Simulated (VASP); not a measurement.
Crystal: PmSe.

```
Pm Se
1.0
     0.00000    3.22319    3.22319
     3.22319    0.00000    3.22319
     3.22319    3.22319    0.00000
Pm Se
1 1
Direct
  0.00000 0.00000 0.00000
  0.25000 0.25000 0.25000
```

The cell comes from a database or a generator and needn't be the stable form of this composition.

Base run:

- Program: VASP 6.6.1
- Functional: LDA
- Potentials or basis: VASP PAW PBE potentials, release 64 (Pm, Se)
- Cutoff: 520 eV
- k mesh: 5 × 5 × 5
- Occupations: gaussian, width 0.05 eV
- Spin: collinear spin, ferromagnetic start
- Starting moments: [4.0, 0.0] μB
- Hubbard terms: Pm f U = 4 eV

Its results: band gap on the k mesh none (metal or under the smearing width); pressure 2.5 GPa; net moment 4.91 μB per cell; site moments Pm +4.48; Se -0.04 μB.

Q: After a change of settings the same cell gave: band gap on the k mesh none (metal or under the smearing width); pressure 2.1 GPa; net moment -4.87 μB per cell; site moments Pm -4.43; Se +0.04 μB. Which change was it?
A. spin from collinear spin, ferromagnetic start to collinear spin, random start; further incar settings from ALGO = Normal; EDIFF = 1e-06 to ALGO = Normal; EDIFF = 1e-07; NBANDS = 22
B. hubbard terms from Pm f U = 4 eV to Pm f U = 6 eV; further incar settings from ALGO = Normal; EDIFF = 1e-06 to ALGO = Fast; EDIFF = 1e-06; NBANDS = 22
C. spin from collinear spin, ferromagnetic start to collinear spin, zero start; further incar settings from ALGO = Normal; EDIFF = 1e-06 to ALGO = Normal; EDIFF = 1e-07

A: C.

Caveats: the magnetic or orbital state may not be the lowest; the PAW data sets were made with another functional, which shifts forces and pressure a little; spin-orbit coupling is left out, which moves the levels of the heavy elements.

Runs at the PBE level aren't shown here.

Cost: 6 timed runs behind this (LDA+U single point; inputs of 2 atoms) took 30 s to 2.8 min of wall time each (median 73 s), on one MPI rank of Intel Xeon Platinum 8375C (Ice Lake). Launch command: `mpirun -np 1 vasp_std > vasp.out`. The hosts were shared with other jobs.

Follow-up:

There is a warning in the output of one of the VASP runs behind these results (PmSe, LDA+U, 5×5×5 mesh):

```
Your highest band is occupied at some k-points! Unless you are
performing a calculation for an insulator or semiconductor, without
unoccupied bands, you have included TOO FEW BANDS!! Please increase
the parameter NBANDS in file INCAR to ensure that the highest band
is unoccupied at all k-points. It is always recommended to include
a few unoccupied bands to accelerate the convergence of
molecular-dynamics runs (even for insulators or semiconductors),
since the presence of unoccupied bands improves wavefunction
prediction and helps to suppress 'band-crossings'.
```

With 14 bands the highest one wasn't always empty. A run without an empty band can't tell whether further states should be occupied, and if they should, its results are off.

The run was repeated with this line in the INCAR, and nothing else changed:

```
NBANDS = 20
```

The warning no longer appears.

|  | first run | second run |
| --- | --- | --- |
| energy per atom, σ → 0 (eV) | -6.8970 | -6.7669 |
| pressure (GPa) | 2.08 | 2.55 |
| size of the cell's net moment (μB) | 4.87 | 4.91 |

With the change the energy per atom rises by 0.1301 eV and the pressure rises by 0.47 GPa. The second run ends at a higher free energy than the first, so it may have settled in another state. The other settings and the input cell are as before, and weren't tested.

Both runs used VASP 6.6.1, the later one in a build with local bug fixes that don't change this comparison. The second took 48 s on one core of an Intel Xeon 6975P-C, on a shared host.
